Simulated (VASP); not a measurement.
# TaSi5 (P-6m2) in VASP: further runs

The runs below take TaSi5 through relaxation of cell and atoms, with PBE.

All numbers are computed with VASP 6.6.1; they aren't measurements. Logs are shortened: lines on timing, memory, paths and dates and some standing lists are left out, and cuts for length are marked.

### 1 The cell of the first run

The structure is hexagonal, space group P-6m2 (No. 187). Conventional cell: a = 2.984 Å, b = 2.984 Å, c = 15.079 Å, α = 90.00°, β = 90.00°, γ = 120.00°. Within 3.9 Å of Ta (site symmetry -6m2) lie 6 Ta at 2.98 Å and 6 Si at 3.03 Å. Si (site symmetry 3m) has 9 Si at 2.98 to 3.06 Å and 3 Ta at 3.03 Å within 3.9 Å. Si (site symmetry 3m) has 12 Si at 2.98 to 3.06 Å within 3.9 Å. Si (site symmetry -6m2) has 12 Si at 2.98 to 3.06 Å within 3.9 Å.

### 2 Relaxation of cell and atoms, PBE

INCAR

```
SYSTEM = TaSi5
ALGO = Normal ; EDIFF = 1E-6
EDIFFG = -0.04 ; ENCUT = 600
GGA = PE ; IBRION = 2
ISIF = 3 ; ISMEAR = 0
LASPH = .TRUE. ; LCHARG = .FALSE.
LREAL = .FALSE. ; LWAVE = .FALSE.
NELM = 60 ; NSW = 90
PREC = Accurate ; SIGMA = 0.1
```

KPOINTS

```
k-points
0
G
  6 6 1
  0 0 0
```

POSCAR

```
TaSi5
1.0
    2.9840038200      0.0000000000      0.0000000000
   -1.4920019100      2.5842231100      0.0000000000
    0.0000000000      0.0000000000     15.0790385500
Ta Si
1 5
Direct
    0.0000000000      0.0000000000      0.0000000000
    0.6666666700      0.3333333300      0.8349520000
    0.0000000000      0.0000000000      0.6673210300
    0.6666666700      0.3333333300      0.5000000000
    0.0000000000      0.0000000000      0.3326789700
    0.6666666700      0.3333333300      0.1650480000
```

Potentials or basis: VASP PAW PBE potentials, release 64 (Ta_pv, Si).

The run is started by

```console
> cat potpaw_PBE.64/Ta_pv/POTCAR potpaw_PBE.64/Si/POTCAR > POTCAR
> mpirun -np 1 vasp_std > vasp.out
```

OUTCAR:

```text
SYSTEM = TaSi5
   EDIFF = 1E-6
   EDIFFG = -0.04
   ENCUT = 600
   GGA = PE
   IBRION = 2
   ISIF = 3
   ISMEAR = 0
   LASPH = .TRUE.
   LREAL = .FALSE.
   NELM = 60
   NSW = 90
   PREC = Accurate

 ion  position               nearest neighbor table
   1  0.000  0.000  0.000-   2 3.03   6 3.03   2 3.03   6 3.03   2 3.03   6 3.03
   2  0.667  0.333  0.835-   1 3.03   1 3.03   1 3.03   3 3.06   3 3.06   3 3.06
   3  0.000  0.000  0.667-   4 3.06   4 3.06   4 3.06   2 3.06   2 3.06   2 3.06
   4  0.667  0.333  0.500-   3 3.06   5 3.06   3 3.06   5 3.06   3 3.06   5 3.06
   5  0.000  0.000  0.333-   4 3.06   4 3.06   4 3.06   6 3.06   6 3.06   6 3.06
   6  0.667  0.333  0.165-   1 3.03   1 3.03   1 3.03   5 3.06   5 3.06   5 3.06

  LATTYP: Found a hexagonal cell.
 ALAT       =     2.9840038200
 C/A-ratio  =     5.0532906322

  Lattice vectors:

 A1 = (   2.9840038200,   0.0000000000,   0.0000000000)
 A2 = (  -1.4920019100,   2.5842231100,   0.0000000000)
 A3 = (   0.0000000000,   0.0000000000,  15.0790385500)

Analysis of symmetry for initial positions (statically):
=====================================================================
 Subroutine PRICEL returns:
 Original cell was already a primitive cell.

 Routine SETGRP: Setting up the symmetry group for a
 hexagonal supercell.

 Subroutine GETGRP returns: Found 12 space group operations
 (whereof 12 operations were pure point group operations)
 out of a pool of 24 trial point group operations.

The static configuration has the point symmetry D_3h.

Analysis of symmetry for dynamics (positions and initial velocities):
=====================================================================
 Subroutine PRICEL returns:
 Original cell was already a primitive cell.

 Routine SETGRP: Setting up the symmetry group for a
 hexagonal supercell.

 Subroutine GETGRP returns: Found 12 space group operations
 (whereof 12 operations were pure point group operations)
 out of a pool of 24 trial point group operations.

The dynamic configuration has the point symmetry D_3h.

 Subroutine INISYM returns: Found 12 space group operations
 (whereof 12 operations are pure point group operations),
 and found     1 'primitive' translations

----------------------------------------------------------------------------------------

                                     Primitive cell

[... 81 lines left out ...]
   LREAL  =      F    real-space projection
   EDIFFG = -.4E-01   stopping-criterion for IOM
   NSW    =     90    number of steps for IOM
   IBRION =      2    ionic relax: 0-MD 1-quasi-New 2-CG
   NFREE  =      1    steps in history (QN), initial steepest desc. (CG)
   ISIF   =      3    stress and relaxation
   ISYM   =      2    0-nonsym 1-usesym 2-fastsym
   POTIM  = 0.5000    time-step for ionic-motion
   TEBEG  =    0.0;   TEEND  =   0.0 temperature during run
   PSTRESS=    0.0 pullay stress
   NELECT =      31.0000    total number of electrons
   NUPDOWN=      -1.0000    fix difference up-down
   EMIN   =  10.00;   EMAX   =-10.00  energy-range for DOS
   EFERMI =   0.00;   METHOD = LEGACY
   ISMEAR =     0;   SIGMA  =   0.10  broadening in eV -4-tet -1-fermi 0-gaus
   EFERMI_NEDOS =   21; number of points for ismear=-14 and -15
   IALGO  =     38    algorithm
   IMIX   =      4    mixing-type and parameters
     AMIX     =   0.40;   BMIX     =  1.00
     AMIX_MAG =   1.60;   BMIX_MAG =  1.00
  volume/ion in A,a.u.               =      19.38       130.78
  Fermi-wavevector in a.u.,A,eV,Ry     =   1.053645  1.991101 15.104755  1.110168
  Thomas-Fermi vector in A             =   2.188775
   LORBIT       =      0    0 simple, 1 ext, 2 COOP (PROOUT), +10 PAW based schemes
   GGA     = PE    functional components
   LHFCALC =     F    Hartree Fock is set to
   AEXX    =    0.0000 exact exchange contribution
   IVDW    =     0    specifies the selected vdW correction
   LEPSILON=     F    determine dielectric tensor
   LRPA    =     F    only Hartree local field effects (RPA)
 conjugate gradient relaxation of ions
 non-spin polarized calculation
 Gauss-broadening in eV      SIGMA  =   0.10
  energy-cutoff  :      600.00
  volume of cell :      116.28
 maximum number of plane-waves:      3912
 NGX is ok and might be reduce to    24
   NGX = 11   NGY = 11   NGZ = 61

--------------------------------------- Ionic step        1  -------------------------------------------

 number of electron      30.9999996 magnetization

 Free energy of the ion-electron system (eV)
  ---------------------------------------------------
  ext. energy  EPLUGINS =         0.00000000
  ---------------------------------------------------
  free energy    TOTEN  =       -34.82025356 eV

  energy without entropy =      -34.80659565  energy(sigma->0) =      -34.81342460

------------------------ aborting loop because EDIFF is reached ----------------------------------------

  FORCE on cell =-STRESS in cart. coord.  units (eV):
  Direction    XX          YY          ZZ          XY          YZ          ZX
  --------------------------------------------------------------------------------------
  -------------------------------------------------------------------------------------
  Total      -11.5561129    -11.5561128    -11.7448430      0.0000000     -0.0000000     -0.0000000
  in kB     -159.2279578   -159.2279574   -161.8284096      0.0000000     -0.0000000     -0.0000000
  external PRESSURE =    -160.0947750 kB  Pullay stress =       0.0000000 kB
[... 101 lines left out ...]
  FREE ENERGIE OF THE ION-ELECTRON SYSTEM (eV)
  ---------------------------------------------------
  free  energy   TOTEN  =       -36.3531988086 eV

  energy  without entropy=      -36.3468903432  energy(sigma->0) =      -36.35004458

[... ionic steps 4 to 8 ...]

--------------------------------------- Ionic step        9  -------------------------------------------

 number of electron      31.0000002 magnetization

------------------------ aborting loop because EDIFF is reached ----------------------------------------
[... 75 lines left out ...]
--------------------------------------- Ionic step       11  -------------------------------------------

 number of electron      31.0000002 magnetization

 Free energy of the ion-electron system (eV)
  ---------------------------------------------------
  ext. energy  EPLUGINS =         0.00000000
  ---------------------------------------------------
  free energy    TOTEN  =       -36.38401132 eV

  energy without entropy =      -36.37937092  energy(sigma->0) =      -36.38169112

 E-fermi :   8.9834     XC(G=0): -11.3326

 val. band max:        8.7809490137   @ k =   0.3333   0.1667   0.0000
 cond. band min:       9.0122746446   @ k =   0.5000  -0.0000   0.0000
 fundamental gap:      0.2313256309
 Fermi energy:         8.9834299465

 k-point     1 :       0.0000    0.0000    0.0000
  band No.  band energies     occupation
      1     -25.4173      2.00000
      2     -24.4155      2.00000
      3     -24.4155      2.00000
      4      -4.5480      2.00000
      5      -3.9661      2.00000
      6      -3.3587      2.00000
[... 176 lines left out ...]
  FREE ENERGIE OF THE ION-ELECTRON SYSTEM (eV)
  ---------------------------------------------------
  free  energy   TOTEN  =       -36.3840113225 eV

  energy  without entropy=      -36.3793709176  energy(sigma->0) =      -36.38169112

 reached required accuracy - stopping structural energy minimisation
```

CONTCAR:

```text
TaSi5
   1.00000000000000
     2.7767109358988460    0.0000000000000000   -0.0000000000000000
    -1.3883554679494230    2.4047022070005877    0.0000000000000000
    -0.0000000000000000   -0.0000000000000000   13.9256932407298013
  Ta              Si
     1     5
Direct
     0.0000000000000000    0.0000000000000000    0.0000000000000000
     0.6666666699999979    0.3333333300000021    0.8407206063312390
     1.0000000000000000    0.0000000000000000    0.6723756142185033
     0.6666666699999979    0.3333333300000021    0.5000000000000000
     1.0000000000000000    0.0000000000000000    0.3276243857814967
     0.6666666699999979    0.3333333300000021    0.1592793936687608

  0.00000000E+00  0.00000000E+00  0.00000000E+00
  0.00000000E+00  0.00000000E+00  0.00000000E+00
  0.00000000E+00  0.00000000E+00  0.00000000E+00
  0.00000000E+00  0.00000000E+00  0.00000000E+00
  0.00000000E+00  0.00000000E+00  0.00000000E+00
  0.00000000E+00  0.00000000E+00  0.00000000E+00
```

Run time: 81 s. Hardware: 1 thread of Intel Xeon 6975P-C (Granite Rapids), shared host; peak memory 0.26 GiB.

Results:

- Free energy: -36.3840 eV
- Relaxed volume: 15.50 Å³/atom
- Relaxed cell: a = 2.777 Å, b = 2.777 Å, c = 13.926 Å, α = 90.00°, β = 90.00°, γ = 120.00°
- Space group after relaxing (to 0.05 Å): P-6m2 (No. 187)
- Energy gained by relaxing: 260.6 meV/atom
- Ionic steps: 11
- Pressure after relaxing: 0.1 GPa
- Largest force after relaxing: 0.020 eV/Å

Forces on the atoms (eV/Å):
```
Ta   0.000  0.000  0.000
Si   0.000  0.000  0.020
Si   0.000  0.000  0.008
Si   0.000  0.000  0.000
Si   0.000  0.000 -0.008
Si   0.000  0.000 -0.020
```

Stress tensor (GPa, compression positive):
```
 0.10  0.00  0.00
 0.00  0.10  0.00
 0.00  0.00 -0.04
```

The path:
| step | energy change (eV) | largest force (eV/Å) | pressure (GPa) | volume (Å³) |
| --- | --- | --- | --- | --- |
| 1 | 0.0000 | 1.1065 | -16.01 | 116.28 |
| 2 | -1.3799 | 0.2303 | 8.91 | 86.64 |
| 3 | -1.5329 | 0.3144 | 0.20 | 92.38 |
| 4 | -1.5462 | 0.1784 | 0.30 | 92.46 |
| 5 | -1.5468 | 0.1687 | 0.34 | 92.48 |
| 6 | -1.5553 | 0.1324 | -0.02 | 92.96 |
| 7 | -1.5594 | 0.0887 | -0.46 | 93.60 |
| 8 | -1.5607 | 0.0800 | 0.36 | 92.95 |
| 9 | -1.5608 | 0.0751 | 0.21 | 93.08 |
| 10 | -1.5624 | 0.0529 | 0.15 | 93.05 |
| 11 | -1.5638 | 0.0202 | 0.05 | 92.98 |

Final structure:
```cif
data_structure
_symmetry_space_group_name_H-M 'P 1'
_symmetry_Int_Tables_number 1
_cell_length_a 2.7767
_cell_length_b 2.7767
_cell_length_c 13.9257
_cell_angle_alpha 90.000
_cell_angle_beta 90.000
_cell_angle_gamma 120.000
_cell_volume 92.98
loop_
_atom_site_label
_atom_site_type_symbol
_atom_site_fract_x
_atom_site_fract_y
_atom_site_fract_z
_atom_site_occupancy
Ta1 Ta 0.00000 0.00000 0.00000 1
Si1 Si 0.66667 0.33333 0.84072 1
Si2 Si 0.00000 0.00000 0.67238 1
Si3 Si 0.66667 0.33333 0.50000 1
Si4 Si 0.00000 0.00000 0.32762 1
Si5 Si 0.66667 0.33333 0.15928 1
```

Levels at points of the mesh, in eV from the Fermi level:
```
           k point  band 12  band 13  band 14  band 15  band 16  band 17  band 18  band 19
(0.00, 0.00, 0.00)    -0.91     0.48     0.48     1.72     3.81     3.81     5.33     8.29
(0.50, 0.00, 0.00)    -4.48    -3.16    -2.97    -2.01     0.03     0.76     1.41     1.47
```

Caveat: the k points lie up to 0.45 Å⁻¹ apart in the final cell; the volume moved by over 15 % at a fixed basis, so the end points are rough; the bands computed are all filled at some k points, so no gap is given; spin-orbit coupling is left out, which moves the levels of the heavy elements.

### 3 Relaxation of cell and atoms, PBE

This run uses another cell than the first one, of 15.53 Å³/atom, 0.801 times its volume.

INCAR

```
PREC = Accurate
ENCUT = 600
EDIFF = 1E-6
ISMEAR = 0
SIGMA = 0.1
LREAL = F
LASPH = T
NELM = 100
ALGO = Normal
ISIF = 3
LWAVE = F
LCHARG = F
GGA = PE
IBRION = 2
NSW = 90
EDIFFG = -0.04
```

KPOINTS

```
Automatic mesh
0
Gamma
  6 6 2
```

POSCAR

```
TaSi5
1.0
    2.7807639748      0.0000000000      0.0000000000
   -1.3903819874      2.4082122441      0.0000000000
    0.0000000000      0.0000000000     13.9099991222
Ta Si
1 5
Direct
    0.0000000000      0.0000000000      0.0000000000
    0.6666666667      0.3333333333      0.8408732335
    0.0000000000      0.0000000000      0.6716279470
    0.6666666667      0.3333333333      0.5000000000
    0.0000000000      0.0000000000      0.3283720530
    0.6666666667      0.3333333333      0.1591267665
```

Potentials or basis: VASP PAW PBE potentials, release 64 (Ta_pv, Si).

The run is started by

```console
> cat potpaw_PBE.64/Ta_pv/POTCAR potpaw_PBE.64/Si/POTCAR > POTCAR
> mpirun -np 1 vasp_std > vasp.out
```

Run time: 4.7 min. Hardware: 1 thread of Intel Xeon 6975P-C (Granite Rapids), shared host; peak memory 0.27 GiB.

Results (log left out):

| Property | Result |
| --- | --- |
| Free energy | -37.6242 eV |
| Relaxed volume | 16.66 Å³/atom |
| Relaxed cell | a = 3.517 Å, b = 3.517 Å, c = 9.334 Å, α = 90.00°, β = 90.00°, γ = 120.00° |
| Space group after relaxing (to 0.05 Å) | P-6m2 (No. 187) |
| Energy gained by relaxing | 217.1 meV/atom |
| Ionic steps | 28 |
| Pressure after relaxing | 0.0 GPa |
| Largest force after relaxing | 0.039 eV/Å |

Forces on the atoms (eV/Å):
```
Ta   0.000  0.000  0.000
Si   0.000  0.000  0.039
Si   0.000  0.000 -0.007
Si   0.000  0.000  0.000
Si   0.000  0.000  0.007
Si   0.000  0.000 -0.039
```

Stress tensor (GPa, compression positive):
```
 0.09  0.00  0.00
 0.00  0.09  0.00
 0.00  0.00 -0.20
```

The path:
```csv
step,energy change (eV),largest force (eV/Å),pressure (GPa),volume (Å³)
1,0.0000,0.2790,0.42,93.15
2,-0.0663,0.3175,-0.32,93.67
3,-0.4929,0.7534,-1.93,94.81
4,-0.3671,0.8138,-0.52,95.15
5,-0.3794,1.0755,2.11,94.63
6,-0.9504,0.7479,7.99,92.56
7,0.7989,2.2667,31.57,83.87
8,-0.6906,0.3923,15.11,89.70
9,-0.8388,0.7166,13.64,90.40
10,-0.9810,0.9704,10.08,91.85
11,-0.9077,0.8172,12.74,90.80
12,-0.9290,0.7385,12.01,91.26
13,-0.9581,0.3607,9.75,92.63
14,-0.9859,0.3855,9.29,92.92
15,-1.0631,0.4419,7.89,93.79
16,-1.1804,0.4370,5.09,95.54
17,-1.2503,0.5197,-0.11,99.02
18,-1.2539,0.4978,0.75,98.41
19,-1.2605,0.4704,0.63,98.54
20,-1.2764,0.3880,0.30,98.92
21,-1.2911,0.2237,-0.28,99.68
22,-1.2913,0.1979,-0.37,99.80
23,-1.2944,0.1532,-0.08,99.62
24,-1.2979,0.1216,0.79,99.09
25,-1.3003,0.1002,0.50,99.39
26,-1.3020,0.0568,-0.10,100.03
27,-1.3020,0.0615,-0.04,99.96
28,-1.3024,0.0387,-0.01,99.96
```

Final structure:
```xyz
6
Lattice="3.5165 0.0000 0.0000 -1.7583 3.0454 0.0000 0.0000 0.0000 9.3341" Properties=species:S:1:pos:R:3 pbc="T T T"
Ta   -1.7583    3.0454    9.3341
Si    1.7583    1.0151    7.6544
Si    0.0000    0.0000    6.3613
Si    1.7583    1.0151    4.6671
Si    3.5165    0.0000    2.9729
Si    1.7583    1.0151    1.6798
```

Levels at points of the mesh, in eV from the Fermi level:
| k point | band 11 | band 12 | band 13 | band 14 | band 15 | band 16 | band 17 | band 18 | band 19 |
| --- | --- | --- | --- | --- | --- | --- | --- | --- | --- |
| (0.00, 0.00, 0.00) | -0.85 | -0.85 | -0.48 | 0.28 | 0.28 | 0.90 | 2.34 | 2.34 | 2.66 |
| (0.50, 0.00, 0.00) | -3.67 | -2.57 | -2.29 | -1.84 | -0.87 | 0.84 | 0.94 | 1.08 | 1.33 |
| (0.00, 0.00, 0.50) | -1.24 | -1.00 | -1.00 | 1.01 | 1.01 | 1.17 | 1.17 | 1.64 | 2.73 |
| (0.50, 0.00, 0.50) | -2.83 | -2.70 | -2.02 | -1.69 | -1.25 | -0.48 | 0.49 | 1.57 | 2.46 |

Caveat: the k points lie up to 0.34 Å⁻¹ apart in the final cell; spin-orbit coupling is left out, which moves the levels of the heavy elements.

[end of part 1 of 2]

Checking the settings:

The output of one of the VASP runs behind these results (TaSi5, PBE, 6×6×1 mesh) holds a warning:

```
Your highest band is occupied at some k-points! Unless you are
performing a calculation for an insulator or semiconductor, without
unoccupied bands, you have included TOO FEW BANDS!! Please increase
the parameter NBANDS in file INCAR to ensure that the highest band
is unoccupied at all k-points. It is always recommended to include
a few unoccupied bands to accelerate the convergence of
molecular-dynamics runs (even for insulators or semiconductors),
since the presence of unoccupied bands improves wavefunction
prediction and helps to suppress 'band-crossings'.
```

With 19 bands the highest one wasn't always empty. A run without an empty band can't tell whether further states should be occupied, and if they should, its results are off.

The run was repeated with this line in the INCAR, all else as before:

```
NBANDS = 27
```

The warning no longer appears.

|  | first run | second run |
| --- | --- | --- |
| energy per atom, σ → 0 (eV) | -6.0636 | -6.0636 |
| relaxed volume per atom (Å³) | 15.50 | 15.52 |
| relaxed length of the first cell vector (Å) | 2.777 | 2.780 |
| relaxed length of the third cell vector (Å) | 13.926 | 13.918 |

Here the values hardly move, which could only be known by checking.

Both runs used VASP 6.6.1, the later one in a build with local bug fixes. The second took 162 s on one core of an Intel Xeon 6975P-C, on a shared host.
